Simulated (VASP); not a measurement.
The system is Al3InN4.

```
Al In N
1.0
    -2.39850    2.25316    4.61917
     2.31221   -2.32294    4.61083
     2.36913    2.29357   -4.65442
Al In N
3 1 4
Cartesian
  2.5744 1.9905 0.1194
  2.0172 -0.1012 2.4797
  -0.2558 1.9936 2.0722
  0.0566 0.3491 -0.0570
  1.2301 1.0756 -1.5022
  1.1251 0.9946 3.3987
  3.5676 0.9130 1.1039
  1.2076 3.1690 1.3451
```

The cell was built by a generator and needn't be a form met in nature.

```yaml
Program: VASP 6.6.1
Task: relaxation of cell and atoms
Functional: PBE
Potentials_or_basis: VASP PAW PBE potentials, release 64 (Al, In_d, N)
Cutoff: 520 eV
k_mesh: 5 × 5 × 5
Occupations: gaussian, width 0.05 eV
Spin: no spin polarisation
```

At the start: pressure 12.5 GPa; volume 12.28 Å³/atom.

Q: Where does the relaxation end?

A: Over 16 steps the energy falls by 774.3 meV/atom and the volume is 11.79 Å³/atom (-3.9 %); space group I-42m (No. 121, to 0.05 Å).

Step by step:
```tsv
step	energy change (eV)	largest force (eV/Å)	pressure (GPa)	volume (Å³)
1	0.0000	9.9258	12.46	98.21
2	-2.3069	5.2306	-13.59	112.06
3	-3.5759	5.2889	-10.91	104.79
4	-5.4392	2.6084	-1.95	95.59
5	-5.4523	2.6874	-0.53	94.81
6	-5.9827	1.0578	2.82	92.80
7	-5.9881	1.1161	3.32	92.57
8	-6.1283	0.6518	-1.46	95.18
9	-6.1287	0.6681	-1.75	95.34
10	-6.1787	0.3243	-0.12	94.43
11	-6.1826	0.2819	0.52	94.11
12	-6.1930	0.1222	-0.05	94.42
13	-6.1930	0.1250	-0.03	94.43
14	-6.1942	0.0386	-0.14	94.44
15	-6.1942	0.0427	-0.10	94.44
16	-6.1944	0.0232	0.09	94.34
```

Final structure:
```
Al In N
1.0
    -2.28315    2.28056    4.52323
     2.28575   -2.28665    4.52032
     2.28100    2.28787   -4.52218
Al In N
3 1 4
Cartesian
  2.2797 2.1791 -0.0107
  2.2796 -0.1066 2.2506
  -0.0048 2.1764 2.2517
  2.2820 2.1781 4.5121
  1.2479 1.1487 -1.2337
  1.0291 0.9250 3.2889
  3.3105 1.1466 1.2117
  1.2475 3.2084 1.2139
```

Time and hardware: the PBE cell relaxation behind this (8 atoms in its input) took 18 min on 2 MPI ranks of Intel Xeon Platinum 8375C (Ice Lake). The command was `mpirun -np 2 vasp_std > vasp.out`. The host was shared, so the time is rough.

A closer look at the VASP input:

There is a warning in the output of the VASP run above:

```
You have a (more or less) 'small supercell' and for smaller cells
it is recommended to use the reciprocal-space projection scheme!
The real-space optimization is not efficient for small cells and it
is also less accurate ...
Therefore, set LREAL=.FALSE. in the INCAR file.
```

LREAL = Auto evaluates the projectors on a real-space grid. That approximation is meant to save time in large cells, and LREAL = .FALSE. avoids its error.

So the calculation was run again with this line in the INCAR, all else as before:

```
LREAL = .FALSE.
```

The warning no longer appears.

|  | first run | second run |
| --- | --- | --- |
| relaxed volume per atom (Å³) | 11.79 | 11.80 |

Here the values hardly move, which could only be known by checking.

Both runs used VASP 6.6.1, the later one in a build with local bug fixes. The second took 32 min on one core of an Intel Xeon Platinum 8375C, on a shared host.
